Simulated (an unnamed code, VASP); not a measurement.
# PtS2 in two plane-wave programs, part 3 of 3

Wanted: the spread between two codes on one cell, functional and k mesh. The cell is taken from a series of runs on this material, whose earlier steps may have relaxed, scaled, displaced or heated it; both programs get it as it stands.

VASP 6.6.1 and the unnamed code.

So far: VASP: zone-centre phonons, PBEsol, pair 1; the unnamed code: zone-centre phonons, PBEsol, pair 1; Side by side; VASP: zone-centre phonons, PBEsol, pair 2; the unnamed code: zone-centre phonons, PBEsol, pair 2; Differences.

### Step 8. VASP: zone-centre phonons, PBEsol, pair 3

Level of this step: PBEsol; plane waves and PAW (Pt, S) (VASP).

Second derivatives magnify differences that forces hide, and they need a tight electronic threshold.

Input file INCAR:

```
SYSTEM = PtS2
PREC = Accurate
ENCUT = 500
EDIFF = 1E-08
NELM = 120
ISMEAR = 0
SIGMA = 0.01
LREAL = .FALSE.
ALGO = Normal
GGA = PS
NBANDS = 17
LASPH = .TRUE.
LORBIT = 11
LWAVE = .FALSE.
LCHARG = .FALSE.
ISIF = 2
LDIPOL = .TRUE.
IDIPOL = 3
DIPOL = 0.5 0.5 0.339
LVHAR = .TRUE.
IBRION = 8
GGA_COMPAT = .FALSE.
EFERMI = MIDGAP
NELMDL = -8
KPAR = 2
```

Input file POSCAR:

```
PtS2
1.0
    3.5712071720      0.0000000000      0.0000000000
   -1.7856035860      3.0621347853      0.0000000000
    0.0000000000      0.0000000000     29.5040000000
Pt S
1 2
Direct
    0.0000000000      0.0000000000      0.3389370933
    0.3343747510      0.6687495020      0.3798300923
    0.6656252490      0.3312504980      0.2980440943
```

Input file KPOINTS:

```
Automatic mesh
0
Gamma
9 9 1
0 0 0
```

PAW data sets: Pt and S (PBE family, release 64).

On the command line:

```
mpirun -np 2 vasp_std
```

Numbers of over 12 decimals in the logs are rounded to 6 here.

Output:

```text
[... set-up lines as in an earlier step ...]
 entering main loop
       N       E                     dE             d eps       ncg     rms          rms(c)
DAV:   1     0.178195899753E+03    0.17820E+03   -0.68646E+03   850   0.885E+02
DAV:   2     0.237265305938E+01   -0.17582E+03   -0.16498E+03  1442   0.165E+02
DAV:   3    -0.179539107639E+02   -0.20327E+02   -0.20210E+02  1075   0.723E+01
DAV:   4    -0.183161879163E+02   -0.36228E+00   -0.36177E+00  1191   0.116E+01
[...]
DAV:  33    -0.169354149494E+02   -0.10865E-07    0.13911E-10   951   0.436E-05    0.367E-05
DAV:  34    -0.169354149644E+02   -0.15008E-07    0.15841E-10   874   0.254E-05    0.199E-05
DAV:  35    -0.169354149715E+02   -0.70941E-08    0.18849E-10   861   0.193E-05
   1 F= -.16935415E+02 E0= -.16935415E+02  d E =0.000000E+00
 Linear response reoptimize wavefunctions to high precision
DAV:   1    -0.169354149755E+02   -0.40518E-08    0.19573E-10   838   0.195E-05
DAV:   2    -0.169354149755E+02    0.30923E-10    0.22481E-10   915   0.495E-06
 Linear response DOF=           6
 Linear response progress:
[...]
RMM:  12    -0.971612552881E-01   -0.55125E-07   -0.14759E-08  1614   0.436E-05    0.545E-06
RMM:  13    -0.971612790398E-01   -0.23752E-07    0.15294E-07  1514   0.431E-05    0.123E-06
RMM:  14    -0.971612857233E-01   -0.66836E-08    0.43930E-08  1554   0.374E-05    0.872E-07
 first order change of Fermi-energy   0.57344E+00
 force on displaced ion       2 direction 2 :  -0.000  -9.784  -0.034
 Linear response progress:
  Degree of freedom:   6/  6
       N       E                     dE             d eps       ncg     rms          rms(c)
RMM:   1    -0.150258985433E+00   -0.15026E+00   -0.28353E-02  2208   0.205E+00
RMM:   2    -0.137079826352E+00    0.13179E-01   -0.60569E-03  1500   0.490E-01    0.311E-01
RMM:   3    -0.135012912610E+00    0.20669E-02   -0.14571E-02  1572   0.454E-01    0.255E-01
RMM:   4    -0.133275607493E+00    0.17373E-02   -0.17616E-03  1480   0.195E-01    0.118E-01
[...]
RMM:  25    -0.133751549378E+00   -0.28760E-07    0.73847E-08  1506   0.380E-05    0.429E-07
RMM:  26    -0.133751569755E+00   -0.20378E-07    0.71581E-08  1514   0.379E-05    0.162E-07
RMM:  27    -0.133751570532E+00   -0.77653E-09    0.71306E-08  1449   0.377E-05    0.510E-08
 first order change of Fermi-energy  -0.19560E+00
 force on displaced ion       2 direction 3 :  -0.000  -0.036 -11.352
 Linear response finished
```

Hardware: 2 MPI ranks of Intel Xeon Platinum 8375C at 2.90GHz (Ice Lake), shared host.

OUTCAR, selected parts (step 8):

```text
  Total       -0.7352251     -0.2926395     -0.0801179      0.0000000     -0.0005208      0.0000000
  in kB       -3.6509903     -1.4531928     -0.3978504      0.0000000     -0.0025861      0.0000000
  external PRESSURE =      -1.8340112 kB  Pullay stress =       0.0000000 kB

 POSITION                                       TOTAL-FORCE (eV/Angst)
 -----------------------------------------------------------------------------------
      0.00000      0.00000     10.00000         0.000000      0.000000      0.000000
      0.00000      2.04780     11.20651         0.000000     -0.000163     -0.020870
      1.78560      1.01433      8.79349        -0.000000      0.000163      0.020870
 -----------------------------------------------------------------------------------
    total drift:                                0.000000     -0.000000     -0.000017

[... 1 part as in an earlier step ...]

[... 1 further part left out ...]
```

### Step 9. The unnamed code: zone-centre phonons, PBEsol, pair 3

The same cell, functional and mesh now go to the unnamed code, which takes its cutoff from its data sets.

The cell is taken from a series of runs on this material, whose earlier steps may have relaxed, scaled, displaced or heated it; both programs get it as it stands.

Input file input.yaml:

```yaml
crystal:
  lattice:
    - [3.571207172, 0.0, 0.0]
    - [-1.785603586, 3.0621347853, 0.0]
    - [0.0, 0.0, 29.504]
  atoms:
    - { symbol: Pt, position: [0.0, 0.0, 0.3389370933] }
    - { symbol: S, position: [0.334374751, 0.668749502, 0.3798300923] }
    - { symbol: S, position: [0.665625249, 0.331250498, 0.2980440943] }
  periodic: [true, true, false]
kpoints:
  mp_grid: { grid: [9, 9, 1] }
hamiltonian:
  xc: pbesol
  pseudopotentials: { kind: paw, paw: { folder: soft_1 }, xc_functional: pbe }
scf:
  occupations: { method: fixed }
output:
  eigenvalues: true
phonons:
  method: dfpt
```

On the command line:

```
dft run input.yaml --threads 4 --pin off --max-ram 16384MiB --backend cpu --events-out ev --progress --plain --runs-dir out
```

Output:

```text
[...]
Crystal: 3 atoms, lattice volume = 322.642 Å³
Basis set: ecut = 420 eV, 6253 PW (Γ), exchange–correlation on 48×48×400 points (8 copies of the dense FFT grid, shifted against one another)
Bands: 19, of which v1, the nominal top of the filled ones, is band 15 counted from 1 (14 counted from 0)
Symmetry: 4 space group operations
[...]
k-point 2: bands = [... 11 lower, -8.3423, -6.7433, -6.6115, -6.4299, -4.5799, -3.5147, -0.0456, 0.2911]
  k-point 24: bands = [... 11 lower, -8.5575, -7.9081, -7.5263, -6.4695, -4.4179, -3.8416, 0.4947, 1.0663]
[...]
ASR residual: 1.413e-4 → 0.000e0 eV/Å²; symmetrization residual: 7.663e-6 eV/Å²
[...]
ASR residual per site (eV/Å²): 1.41e-4 1.16e-4 1.15e-4
  Γ frequencies (cm⁻¹): 0.00 0.00 0.00 297.86 300.13 314.73 318.20 325.65 332.93
[...]
[key lines of the parts left out:]
SCF converged after 11 iterations
Free energy (F): -14156.378806 eV
Fermi energy:    -6.385688 eV
```

The job ended after 42 s (4 threads of Arm Neoverse V2, shared host; peak memory 0.95 GiB).

### Step 10. Side by side

What differs besides the data sets and the points named for the pairs above, as far as they apply: the data sets hold 30 valence electrons in the unnamed code (on its PAW soft_1 files) and 22 in VASP. Total energies have different zeros and are not compared.

Compared:

```
             quantity  unnamed  VASP  difference
optical mode 1 (cm⁻¹)   297.9  297.3     +0.18 %
optical mode 2 (cm⁻¹)   300.1  299.4     +0.25 %
optical mode 3 (cm⁻¹)   314.7  314.9     -0.06 %
optical mode 4 (cm⁻¹)   318.2  318.4     -0.06 %
optical mode 5 (cm⁻¹)   325.6  328.0     -0.72 %
optical mode 6 (cm⁻¹)   332.9  333.1     -0.05 %
```

Modes are paired by rising frequency, not by their patterns, so a pair may set unlike modes beside each other; they are those without the splitting of longitudinal modes. Where the cell holds vacuum, a pressure given here is an average over it and none of the material.

### Step 11. Summary of results

| Item | Value |
| --- | --- |
| r.m.s. difference of the optical zone-centre modes, each program's sorted by frequency (zone-centre phonons, PBEsol, pair 1) | 1.3 cm⁻¹ |
| difference in optical mode 5 (zone-centre phonons, PBEsol, pair 1) | -0.9 % |
| r.m.s. difference of the optical zone-centre modes, each program's sorted by frequency (zone-centre phonons, PBEsol, pair 2) | 1.3 cm⁻¹ |
| difference in optical mode 5 (zone-centre phonons, PBEsol, pair 2) | -0.9 % |
| r.m.s. difference of the optical zone-centre modes, each program's sorted by frequency (zone-centre phonons, PBEsol, pair 3) | 1.0 cm⁻¹ |
| difference in optical mode 5 (zone-centre phonons, PBEsol, pair 3) | -0.7 % |

**Reading.** The r.m.s. difference of the optical zone-centre modes, each program's sorted by frequency is 1.3 cm⁻¹ (zone-centre phonons, PBEsol, pair 1). The data sets hold unlike numbers of valence electrons (30 in the unnamed code and 22 in VASP), so part of the differences may come from the potentials. Among the rows given in per cent, the largest difference of the zone-centre phonons, PBEsol, pair 1 pair is in optical mode 5, -0.9 %. Among the rows given in per cent, the largest difference of the zone-centre phonons, PBEsol, pair 2 pair is in optical mode 5, -0.9 %. Among the rows given in per cent, the largest difference of the zone-centre phonons, PBEsol, pair 3 pair is in optical mode 5, -0.7 %. 1 further pair of this series is not shown here. How closely two codes agree says nothing of how well the functional describes the real material.

### A check: the dipole correction in a response run

Steps 2 and 5, named below, aren't in this part.

The input of VASP's phonon run in step 2 combines linear response (IBRION = 8) with the dipole correction (LDIPOL). VASP doesn't warn of that, but in this version the combination can spoil the modes that move atoms along the normal.

The rerun leaves the dipole correction out. Changes to INCAR:

```diff
-LDIPOL = .TRUE.
-IDIPOL = 3
-DIPOL = 0.5 0.5 0.339
-LVHAR = .TRUE.
-KPAR = 2
+KPAR = 8
```

KPAR shares the k points among the ranks. Before and after:

| run | LDIPOL |
| --- | --- |
| first run | on |
| rerun | off |
| finite displacements | on |

The modes in cm⁻¹, with imaginary ones negative and each column sorted, so that a row need not be the same vibration throughout:

| no. | first run | rerun | finite displacements |
| --- | --- | --- | --- |
| 1 | -3.0 | 0.0 | -0.1 |
| 2 | 0.0 | 0.0 | 0.0 |
| 3 | 0.0 | 0.0 | 0.0 |
| 4 | 299.3 | 299.3 | 299.4 |
| 5 | 301.2 | 301.2 | 301.2 |
| 6 | 322.4 | 322.4 | 322.4 |
| 7 | 325.6 | 325.6 | 325.7 |
| 8 | 328.7 | 326.6 | 326.6 |
| 9 | 338.0 | 337.7 | 337.6 |

Finite displacements (IBRION = 6) are an independent check, and do work with the dipole correction. Row by row, the rerun and that check differ by at most 0.2 cm⁻¹. Differences are taken before rounding. The first run was on 2 MPI ranks of Intel Xeon Platinum 8375C at 2.90GHz (Ice Lake), shared host. The new runs used another build of VASP 6.6.1, on 8 MPI ranks of AMD EPYC (Zen 4) in a virtual machine, shared host.

Other runs of this study shared this setting, and were rerun too (modes are numbered from the lowest):

| run | quantity | first | rerun |
| --- | --- | --- | --- |
| PBEsol phonon run, first cell vector 3.536 Å (step 5) | mode 1 (cm⁻¹) | -3.0 | 0.0 |
|  | mode 8 (cm⁻¹) | 328.8 | 326.8 |
| PBEsol phonon run, first cell vector 3.571 Å (step 8) | mode 1 (cm⁻¹) | -2.3 | -0.1 |
|  | mode 8 (cm⁻¹) | 328.0 | 326.4 |

Row by row, the first run and the rerun differ by at most 3.0 cm⁻¹. The other numbers above are still those of the first settings.

[Lines on the potential files, build, host, timing and source positions are cut from VASP's logs without a mark.]

[Logs are printed without paths, hosts, clocks, repeated set-up lines and the standing remarks that a program may print on its own settings, such as how far it seeks lower states.]

[Hosts, paths, dates, database ids (printed as entryN), source tags and the programs' standing remarks are cut or masked in the printed files.]

[VASP runs that did not converge can be left out without a line of their own.]
